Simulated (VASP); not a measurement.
# Pr in VASP: single point with PBE

Aim: the single point of Pr with PBE.

All numbers are computed with VASP 6.6.1; they aren't measurements. Logs are shortened: lines on timing, memory, paths and dates and some standing lists are left out, and cuts for length are marked.

## Step 1: The cell of the first run

The cell holds a cluster in a box, 1 atom: a = 9.130 Å, b = 9.130 Å, c = 9.130 Å, α = 90.00°, β = 90.00°, γ = 90.00°.

## Step 2: Single point, PBE

Input file INCAR:

```
SYSTEM = Pr
PREC     = Accurate       ! precision mode
ENCUT    = 520            ! plane-wave cutoff, eV
EDIFF    = 1E-6           ! SCF threshold, eV
ISMEAR   = -1             ! smearing method
SIGMA    = 0.1            ! smearing width, eV
LREAL    = .False.        ! projectors in reciprocal space
LASPH    = .True.         ! aspherical terms in the spheres
NELM     = 200            ! most SCF steps
ALGO     = Normal         ! electronic algorithm
ISIF     = 2              ! what is computed and relaxed
LWAVE    = .False.        ! write WAVECAR
LCHARG   = .False.        ! write CHGCAR
GGA      = PE             ! functional
NBANDS   = 12             ! bands
GGA_COMPAT= .False.      
LMAXMIX  = 6              ! l up to which the mixer works
```

Input file KPOINTS:

```
regular mesh
0
Gamma
  1 1 1
  0 0 0
```

Input file POSCAR:

```
Pr
1.0
    9.1300000000      0.0000000000      0.0000000000
    0.0000000000      9.1300000000      0.0000000000
    0.0000000000      0.0000000000      9.1300000000
Pr
1
Direct
    0.5100000000      0.5200000000      0.4900000000
```

Potentials or basis: VASP PAW PBE potentials, release 64 (Pr).

On the command line:

```bash
cat potpaw_PBE.64/Pr/POTCAR > POTCAR
mpirun -np 1 vasp_gam > vasp.out
```

OUTCAR:

```text
SYSTEM = Pr
   PREC = Accurate
   ENCUT = 520
   EDIFF = 1E-6
   ISMEAR = -1
   LREAL = .False.
   LASPH = .True.
   NELM = 200
   ISIF = 2
   GGA = PE

 ion  position               nearest neighbor table
   1  0.510  0.520  0.490-

  LATTYP: Found a simple cubic cell.
 ALAT       =     9.1300000000

  Lattice vectors:

 A1 = (   9.1300000000,   0.0000000000,   0.0000000000)
 A2 = (   0.0000000000,   9.1300000000,   0.0000000000)
 A3 = (   0.0000000000,   0.0000000000,   9.1300000000)

Analysis of symmetry for initial positions (statically):
=====================================================================
 Subroutine PRICEL returns:
 Original cell was already a primitive cell.

 Routine SETGRP: Setting up the symmetry group for a
 simple cubic supercell.

 Subroutine GETGRP returns: Found 48 space group operations
 (whereof  2 operations were pure point group operations)
 out of a pool of 48 trial point group operations.

The static configuration has the point symmetry C_1h.
 The point group associated with its full space group is O_h .

Analysis of symmetry for dynamics (positions and initial velocities):
=====================================================================
 Subroutine PRICEL returns:
 Original cell was already a primitive cell.

 Routine SETGRP: Setting up the symmetry group for a
 simple cubic supercell.

 Subroutine GETGRP returns: Found 48 space group operations
 (whereof  2 operations were pure point group operations)
 out of a pool of 48 trial point group operations.

The dynamic configuration has the point symmetry C_1h.
 The point group associated with its full space group is O_h .

 Subroutine INISYM returns: Found 48 space group operations
 (whereof  2 operations are pure point group operations),
 and found     1 'primitive' translations

----------------------------------------------------------------------------------------

                                     Primitive cell

  volume of cell :     761.0485

  direct lattice vectors                    reciprocal lattice vectors
     9.130000000  0.000000000  0.000000000     0.109529025  0.000000000  0.000000000
     0.000000000  9.130000000  0.000000000     0.000000000  0.109529025  0.000000000
     0.000000000  0.000000000  9.130000000     0.000000000  0.000000000  0.109529025

  length of vectors
[... 52 lines left out ...]
   LSORBIT =      F    spin-orbit coupling
   LASPH  =      T    aspherical Exc in radial PAW
   ENCUT  =  520.0 eV  38.22 Ry    6.18 a.u.  16.98 16.98 16.98*2*pi/ulx,y,z
   NELM   =    200;   NELMIN=  2; NELMDL= -5     # of ELM steps
   EDIFF  = 0.1E-05   stopping-criterion for ELM
   LREAL  =      F    real-space projection
   EDIFFG = 0.1E-04   stopping-criterion for IOM
   NSW    =      0    number of steps for IOM
   IBRION =     -1    ionic relax: 0-MD 1-quasi-New 2-CG
   NFREE  =      0    steps in history (QN), initial steepest desc. (CG)
   ISIF   =      2    stress and relaxation
   ISYM   =      2    0-nonsym 1-usesym 2-fastsym
   POTIM  = 0.5000    time-step for ionic-motion
   TEBEG  =    0.0;   TEEND  =   0.0 temperature during run
   PSTRESS=    0.0 pullay stress
   NELECT =      13.0000    total number of electrons
   NUPDOWN=      -1.0000    fix difference up-down
   EMIN   =  10.00;   EMAX   =-10.00  energy-range for DOS
   EFERMI =   0.00;   METHOD = LEGACY
   ISMEAR =    -1;   SIGMA  =   0.10  broadening in eV -4-tet -1-fermi 0-gaus
   EFERMI_NEDOS =   21; number of points for ismear=-14 and -15
   IALGO  =     38    algorithm
   IMIX   =      4    mixing-type and parameters
     AMIX     =   0.40;   BMIX     =  1.00
     AMIX_MAG =   1.60;   BMIX_MAG =  1.00
  volume/ion in A,a.u.               =     761.05      5135.81
  Fermi-wavevector in a.u.,A,eV,Ry     =   0.421617  0.796741  2.418588  0.177761
  Thomas-Fermi vector in A             =   1.384564
   LORBIT       =      0    0 simple, 1 ext, 2 COOP (PROOUT), +10 PAW based schemes
   GGA     = PE    functional components
   LHFCALC =     F    Hartree Fock is set to
   AEXX    =    0.0000 exact exchange contribution
   IVDW    =     0    specifies the selected vdW correction
   LEPSILON=     F    determine dielectric tensor
   LRPA    =     F    only Hartree local field effects (RPA)
 non-spin polarized calculation
  energy-cutoff  :      520.00
  volume of cell :      761.05
 maximum number of plane-waves:     10189
 NGX is ok and might be reduce to    70
   NGX = 33   NGY = 33   NGZ = 33

 number of electron      13.0000001 magnetization

 Free energy of the ion-electron system (eV)
  ---------------------------------------------------
  ext. energy  EPLUGINS =         0.00000000
  ---------------------------------------------------
  free energy    TOTEN  =        -1.04495831 eV

  energy without entropy =       -0.34356959  energy(sigma->0) =       -0.69426395

 E-fermi :  -2.0634     XC(G=0):  -1.9908

 val. band max:       -3.1197791013   @ k =   0.0000   0.0000   0.0000
 cond. band min:      -1.9994737271   @ k =   0.0000   0.0000   0.0000
 fundamental gap:      1.1203053741
 Fermi energy:        -2.0634341752

 k-point     1 :       0.0000    0.0000    0.0000
  band No.  band energies     occupation
      1     -39.3873      2.00000
      2     -21.6865      2.00000
      3     -21.6865      2.00000
      4     -21.6865      2.00000
      5      -3.1198      1.99995
      6      -1.9995      0.69067
      7      -1.9562      0.50982
      8      -1.9562      0.50979
      9      -1.9561      0.50971
     10      -1.8742      0.26186
     11      -1.8729      0.25912
     12      -1.8729      0.25908

------------------------ aborting loop because EDIFF is reached ----------------------------------------

  FORCE on cell =-STRESS in cart. coord.  units (eV):
  Direction    XX          YY          ZZ          XY          YZ          ZX
  --------------------------------------------------------------------------------------
  -------------------------------------------------------------------------------------
  Total       -0.5856303     -0.5856303     -0.5856303     -0.0000000     -0.0000000      0.0000000
  in kB       -1.2328828     -1.2328828     -1.2328828     -0.0000000     -0.0000000      0.0000000
  external PRESSURE =      -1.2328828 kB  Pullay stress =       0.0000000 kB

 VOLUME and BASIS-vectors are now :
 -----------------------------------------------------------------------------
  energy-cutoff  :      520.00
  volume of cell :      761.05
      direct lattice vectors                 reciprocal lattice vectors
     9.130000000  0.000000000  0.000000000     0.109529025  0.000000000  0.000000000
     0.000000000  9.130000000  0.000000000     0.000000000  0.109529025  0.000000000
     0.000000000  0.000000000  9.130000000     0.000000000  0.000000000  0.109529025

 POSITION                                       TOTAL-FORCE (eV/Angst)
 -----------------------------------------------------------------------------------
      4.65630      4.74760      4.47370         0.000000      0.000000      0.000000
 -----------------------------------------------------------------------------------
    total drift:                               -0.000009     -0.000003      0.000009

  FREE ENERGIE OF THE ION-ELECTRON SYSTEM (eV)
  ---------------------------------------------------
  free  energy   TOTEN  =        -1.0449583144 eV

  energy  without entropy=       -0.3435695936  energy(sigma->0) =       -0.69426395
```

Wall time 4.4 min (1 thread of Intel Xeon Platinum 8375C at 2.90GHz (Ice Lake), shared host); peak memory 0.65 GiB.

What came out:

| Property | Result |
| --- | --- |
| Free energy | -1.0450 eV |
| Gap between the frontier levels | zero (an odd number of electrons rules out a gap without spin polarisation) |

Caveat: spin-orbit coupling is left out, which moves the levels of the heavy elements; semilocal functionals describe open f shells poorly, which spoils levels, moments and volumes. Spin polarisation is off, so any magnetic state and its effect on volume and gap are missing.

Follow-up:

The output of the VASP run above holds a warning:

```
Your highest band is occupied at some k-points! Unless you are
performing a calculation for an insulator or semiconductor, without
unoccupied bands, you have included TOO FEW BANDS!! Please increase
the parameter NBANDS in file INCAR to ensure that the highest band
is unoccupied at all k-points. It is always recommended to include
a few unoccupied bands to accelerate the convergence of
molecular-dynamics runs (even for insulators or semiconductors),
since the presence of unoccupied bands improves wavefunction
prediction and helps to suppress 'band-crossings'.
```

With 12 bands the highest one wasn't always empty. A run without an empty band can't tell whether further states should be occupied, and if they should, its results are off.

The run was repeated with this line in the INCAR, and nothing else changed:

```
NBANDS = 18
```

The warning no longer appears.

|  | first run | second run |
| --- | --- | --- |
| energy per atom, σ → 0 (eV) | -0.6943 | -0.7055 |
| pressure (GPa) | -0.12 | -0.10 |

With the change the energy per atom falls by 0.0112 eV. As far as this setting goes, the second run's values are the better ones. The other settings and the input cell are as before, and weren't tested.

Both runs used VASP 6.6.1, the later one in a build with local bug fixes that don't change this comparison. The second took 87 s on one core of an Intel Xeon 6975P-C, on a shared host.
